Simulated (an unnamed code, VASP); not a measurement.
# CdS (Hawleyite): VASP beside the unnamed code, part 2 of 2

One calculation is typed for both programs; each brings its own data sets and cutoff. How far apart do they land?

VASP 6.6.1 and the unnamed code.

So far: The structure; VASP: G0W0 gap, PBE.

## Step 3: unnamed code: G0W0 gap, PBE

Level of this step: the unnamed code beside VASP: G0W0 on Kohn-Sham DFT, plane waves, PBE, G0W0 (unnamed code).

The unnamed code runs on its default PAW (the set named soft_2) files.

The same cell, functional and mesh now go to the unnamed code, which takes its cutoff from its data sets.

Contents of input.yaml:

```yaml
crystal:
  lattice:
    - [0.0, 2.9737007966, 2.9737007966]
    - [2.9737007966, 0.0, 2.9737007966]
    - [2.9737007966, 2.9737007966, 0.0]
  atoms:
    - { symbol: Cd, position: [0.0, 0.0, 0.0] }
    - { symbol: S, position: [0.75, 0.75, 0.75] }
hamiltonian:
  xc: pbe
  pseudopotentials: { kind: paw }
kpoints:
  mp_grid: { grid: [6, 6, 6] }
scf:
  occupations: { method: fixed }
gw:
  n_empty_bands: 199
  ecut_chi: 150.0
  qp_bands: [v2, c2]
  qp_kpoints: band_edges
  screening: { model: contour_deformation }
```

On the command line:

```console
> dft run input.yaml --threads 4 --pin off --max-ram 9216MiB --backend cpu --events-out ev --progress --plain --runs-dir out
```

Numbers of over 12 decimals in the logs are rounded to 6 here.

Output:

```text
Engine: dft, aarch64-unknown-linux-gnu
Pseudopotentials: kind: paw
Pseudopotential: Cd, paw, valence charge 20, recommended cutoff 420 eV (normal), Cd.paw
Pseudopotential: S, paw, valence charge 6, recommended cutoff 420 eV (normal), S.paw
Functional definition: PBE
  parameter kappa = 0.804
  parameter beta = 0.066725
  exchange = pbe_x(kappa = kappa, mu = beta*pi^2/3)
  correlation = pbe_c(beta = beta)
Crystal: 2 atoms, lattice volume = 52.592 Å³
Basis set: ecut = 420 eV, 965 PW (Γ)
Bands: 17, of which v1, the nominal top of the filled ones, is band 13 counted from 1 (12 counted from 0)
Symmetry: 24 space group operations
Space group: F-43m (ITA 216), of the structure as read, at distance tolerance 3.7e-5 Å
k-points: 16 of 216 (time reversal used)
Non-local potential: Cd, projectors of the file, l = 0: 3, l = 1: 2, l = 2: 2, l = 3: 1
Non-local potential: S, projectors of the file, l = 0: 2, l = 1: 2, l = 2: 2
PAW form: soft (Blöchl's): semilocal exchange-correlation on the pseudo side does not see the compensation charge
PAW one-centre angular grid: Cd, 590 points (default); XC on 64 Gauss nodes
PAW one-centre angular grid: S, 110 points (default); XC on 64 Gauss nodes
Initial density: superposition of atomic densities (neutral atoms: chi_scale 0, normalization atom), corrected by the library's trained network
Initial wavefunctions: pseudopotential atomic-orbital guess
Functional: x = pbe(κ = 0.804, μ = 0.219515), c = pbe(β = 0.066725)
SCF iter   1: F=—  HF=-9157.824831 eV  |F-HF|=—  |Δ(HF+E_count)|=         —  Δρ=5.62e-4  dr2=2.65e-4  ethr=1.77e-3  ⟨swp⟩=4.8  Hψ=1166  notcnv=0  defer=29
preconditioner: auto → none  [insulator: Δε(μ)=1.010 eV  Ē_g=12.131 eV  n_scr=14 (ndim 8)  ℏωp=21.7 eV  f_vac=0.145  ε∞_Penn≈4.2]
SCF iter   2: F=—  HF=-9157.825443 eV  |F-HF|=—  |Δ(HF+E_count)|=   6.12e-4  Δρ=3.21e-4  dr2=3.29e-5  ethr=1.02e-6  ⟨swp⟩=3.1  Hψ=704  notcnv=0  defer=29
SCF iter   3: F=—  HF=-9157.825457 eV  |F-HF|=—  |Δ(HF+E_count)|=   1.38e-5  Δρ=1.12e-4  dr2=2.92e-6  ethr=1.26e-7  ⟨swp⟩=2.0  Hψ=404  notcnv=0  defer=29
SCF iter   4: F=—  HF=-9157.825476 eV  |F-HF|=—  |Δ(HF+E_count)|=   1.86e-5  Δρ=3.42e-5  dr2=2.67e-7  ethr=1.12e-8  ⟨swp⟩=2.0  Hψ=416  notcnv=0  defer=29
iter 5 did not close the SCF: its close was put off for the readings that it lacked (scf_convergence_deferred on its scf_iter line)
SCF iter   5: F=-9157.825478 eV  HF=-9157.825478 eV  |F-HF|=5.13e-8  |Δ(HF+E_count)|=   2.21e-6  Δρ=5.72e-6  dr2=2.02e-8  ethr=1.03e-9  ⟨swp⟩=2.0  Hψ=416  notcnv=0  defer=30
SCF iter   6: F=-9157.825478 eV  HF=-9157.825478 eV  |F-HF|=2.04e-9  |Δ(HF+E_count)|=   6.24e-8  Δρ=2.32e-6  dr2=2.19e-9  ethr=7.76e-11  ⟨swp⟩=4.0  Hψ=1122  notcnv=0
SCF 1 converged in 6 iterations: F = -9157.825478 eV  dr2 = 2.19e-9
  greatest PAW one-centre occupation: 1.000 electrons in one spin orbital (limit 2), on the Cd atom at site 0 (counted from 0), in its partial waves of l = 0
NSCF: frozen V_eff on 16 k-points
G₀W₀ screening: q 1/16
G₀W₀ screening: q 2/16 (q-point 6)
G₀W₀ screening: q 3/16 (q-point 7)
G₀W₀ screening: q 4/16 (q-point 8)
G₀W₀ screening: q 5/16 (q-point 11)
G₀W₀ screening: q 6/16 (q-point 14)
G₀W₀ screening: q 7/16 (q-point 15)
G₀W₀ screening: q 8/16 (q-point 9)
G₀W₀ screening: q 9/16 (q-point 12)
G₀W₀ screening: q 10/16 (q-point 16)
G₀W₀ screening: q 11/16 (q-point 2)
G₀W₀ screening: q 12/16 (q-point 3)
G₀W₀ screening: q 13/16 (q-point 5)
G₀W₀ screening: q 14/16 (q-point 10)
G₀W₀ screening: q 15/16 (q-point 4)
G₀W₀ screening: q 16/16 (q-point 13)
G₀W₀ self-energy: k 1/8
G₀W₀ self-energy: k 2/8
G₀W₀ self-energy: k 3/8
G₀W₀ self-energy: k 4/8
G₀W₀ self-energy: k 5/8
G₀W₀ self-energy: k 6/8
G₀W₀ self-energy: k 7/8
G₀W₀ self-energy: k 8/8
NSCF: frozen V_eff on 1 k-points
NSCF: frozen V_eff on 1 k-points
SCF converged after 6 iterations
Free energy (F): -9157.825478 eV
Harris-Foulkes:  -9157.825478 eV  (|F-HF|=2.04e-9)
Internal energy: -9157.825478 eV  (E = F + TS)
E sigma→0 (E₀):  -9157.825478 eV
Fermi energy:    6.116662 eV
--- Per-component energies (eV) ---
  E_band       = -523.666809
  E_kinetic    = 610.608663
  E_local      = -4098.358887  (includes V_loc(G=0)·N_el)
  E_nonlocal   = 62.209959
  E_hartree    = 1877.878686
  E_xc         = -273.273139
  E_vxc        = -308.259478  (∫ρ·V_xc dr)
  E_paw        = -4683.941301  (= ΣΔE_a)
  E_vpaw       = -545.623367  (= ΣTr[D̂ρ^β])
  E_aug_tail   = 0.000015  (compensation charges beyond the density's cutoff)
  E_ewald      = -2652.949472
  E_smearing   = -0.000000  (= −TS)
  E_closure    = -0.000000  (closes the sum)
  Σ components = -9157.825478   (vs F -9157.825478, Δ=0.00e0)
--- Band table (eV; the first three rows and the last of 16) ---
  k-point 0: bands = [... 9 lower, -1.0121, 6.1167, 6.1167, 6.1167, 7.1337, 12.6463, 12.6463, 12.6463]
  k-point 1: bands = [... 9 lower, -1.0125, 4.6740, 5.9342, 5.9342, 8.2882, 12.2782, 12.9390, 12.9390]
  k-point 2: bands = [... 9 lower, -0.9944, 2.9321, 5.6009, 5.6009, 8.9810, 12.7055, 13.1628, 13.1628]
  k-point 15: bands = [... 9 lower, -0.5061, 2.4692, 4.1795, 4.2056, 10.8732, 11.0261, 14.1347, 14.4134]
--- G₀W₀: contour deformation, 7 samples at zero and on the imaginary axis and 3 off it, 216 q-points, 199 empty bands' worth ---
  eigenvalues of the whole cell's RPA ε∞ on this k-mesh (on a slab, of 1 + 4πα/V) = 7.4213, 7.4213, 7.4213; static W/v taken at q = 0 is 0.134747
  bands read: the sum over 212 bands ends inside a degenerate multiplet in 3 slots, whose members it reads at an even weight; the widest, k=0: bands 211 to 213 (counted from 1) at 2/3 each
  gw.qp_kpoints: band_edges: 8 of 16 stored k-points solved, in 1 pass; an edge of the gap read off the rows below is read off those points alone
    valence top: of the k-points left out ik 7 came nearest to being solved in a further pass, in band 13 (counted from 1, as in the quasiparticle table): it holds the edge there only if its correction is more favourable than any solved in that band by at least 0.684 eV; those differ by 0.110 eV
    conduction bottom: of the k-points left out ik 5 came nearest to being solved in a further pass, in band 14 (counted from 1, as in the quasiparticle table): it holds the edge there only if its correction is more favourable than any solved in that band by at least 2.433 eV; those differ by 0.218 eV
  `?` marks the rows in doubt; gw_qp.tsv's column doubts and the gw_qp event give each row's grounds
    ik  band        ε_KS         Σx   Σc(E_QP)       V_xc       Z   E_QP_lin       E_QP  E_QP is
     0    12      6.1167   -20.4230     2.1164   -17.6499  0.7329     5.4334     5.4601  root
     0    13      6.1167   -20.4230     2.1164   -17.6499  0.7329     5.4334     5.4601  root
     0    14      7.1337    -8.6410    -3.5252   -12.2448  0.7781     7.2125     7.2122  root
     0    15     12.6463    -6.2731    -4.4739   -11.0685  0.7571    12.9724    12.9678  root
     1    12      5.9342   -20.1478     2.1756   -17.2984  0.7315     5.2312     5.2604  root
     1    13      5.9342   -20.1478     2.1756   -17.2984  0.7315     5.2312     5.2604  root
     1    14      8.2882    -9.5032    -3.5281   -13.1636  0.7658     8.4210     8.4205  root
     1    15     12.2782    -6.4710    -4.4040   -11.1366  0.7558    12.5428    12.5398  root
     2    12      5.6009   -19.6549     2.2847   -16.6681  0.7285     4.8650     4.8990  root
     2    13      5.6009   -19.6549     2.2847   -16.6681  0.7285     4.8650     4.8990  root
     2    14      8.9810    -8.2766    -3.9730   -12.4810  0.7693     9.2145     9.2124  root
     2    15     12.7055    -6.8976    -4.6162   -11.7016  0.7358    12.8950    12.8933  root
     3    12      5.4458   -19.4120     2.3314   -16.3672  0.7269     4.6963     4.7324  root
     3    13      5.4458   -19.4120     2.3314   -16.3672  0.7269     4.6963     4.7324  root
     3    14      9.0359    -8.0562    -3.9942   -12.2943  0.7726     9.2820     9.2797  root
     3    15     13.1004    -6.3643    -4.4839   -11.1398  0.7500    13.3960    13.3920  root
     4    12      5.6356   -19.6922     2.2556   -16.7399  0.7292     4.9057     4.9390  root
     4    13      5.6356   -19.6922     2.2556   -16.7399  0.7292     4.9057     4.9390  root
     4    14      8.7321    -9.8982    -3.5706   -13.6227  0.7599     8.8868     8.8859  root
     4    15     11.6258    -6.1958    -4.2693   -10.7233  0.7654    11.8870    11.8840  root
     8    12      5.1109   -18.8819     2.3757   -15.7769  0.7246     4.3412     4.3816  root
     8    13      5.8210   -19.9986     2.2197   -17.0939  0.7304     5.1050     5.1360  root
     8    14      9.2708    -9.2445    -3.9700   -13.4574  0.7575     9.5160     9.5137  root
     8    15     12.0901    -6.8625    -4.3093   -11.4036  0.7551    12.3241    12.3218  root
     9    12      4.8081   -18.5233     2.5164   -15.2572  0.7193     4.0131     4.0583  root ?
     9    13      4.8081   -18.5233     2.5164   -15.2572  0.7193     4.0131     4.0583  root ?
     9    14      9.9603    -7.2450    -3.9101   -11.2826  0.7664    10.0883    10.0877  root
     9    15     10.5096    -7.8783    -4.1718   -12.3684  0.7652    10.8324    10.8279  root
    12    12      4.4341   -17.9336     2.6243   -14.5424  0.7138     3.6173     3.6673  root ?
    12    13      4.4341   -17.9336     2.6243   -14.5424  0.7138     3.6173     3.6673  root ?
    12    14      9.7650    -6.0950    -3.6372    -9.7581  0.7829     9.7910     9.7910  root
    12    15     10.3833    -8.7443    -4.1967   -13.2965  0.7610    10.7446    10.7389  root
```

The job ended after 1.8 min (4 threads of Arm Neoverse V1, shared host; peak memory 0.77 GiB; 7 min of CPU time).

## Step 4: Side by side

Known differences besides the potentials themselves: the two programs' PAW sets differ in cores and partial waves; the data sets hold 26 valence electrons in the unnamed code (default PAW (the set named soft_2) files) and 18 in VASP; the cutoff is 420 eV in the unnamed code and 300 eV in VASP; VASP leaves aspherical gradient terms in its spheres out (LASPH is not set), the unnamed code keeps them; the unnamed code integrates over frequency by contour deformation, VASP on a grid of NOMEGA points. Total energies have different zeros and are not compared.

Compared:

```csv
quantity,unnamed code,VASP,difference
G0W0 gap on the mesh (eV),1.78,1.82,-0.04
PBE gap under it (eV),1.02,1.01,+0.01
```

## Step 5: Results

| Quantity | Value |
| --- | --- |
| difference in G0W0 gap on the mesh (G0W0 gap, PBE) | -0.040 eV |

What this shows: The difference in G0W0 gap on the mesh is -0.040 eV (G0W0 gap, PBE), within the 0.15 eV picked in this series as the mark of a large difference. Such differences can come from data sets, numerical settings and the points named under the comparisons, not from the functional's error against experiment.

[Lines on the potential files, build, host, timing and source positions are cut from VASP's logs without a mark.]

[Logs are printed without paths, hosts, clocks, repeated set-up lines and the standing remarks that a program may print on its own settings, such as how far it seeks lower states.]

[Hosts, paths, dates, database ids (printed as entryN), source tags and the programs' standing remarks are cut or masked in the printed files.]
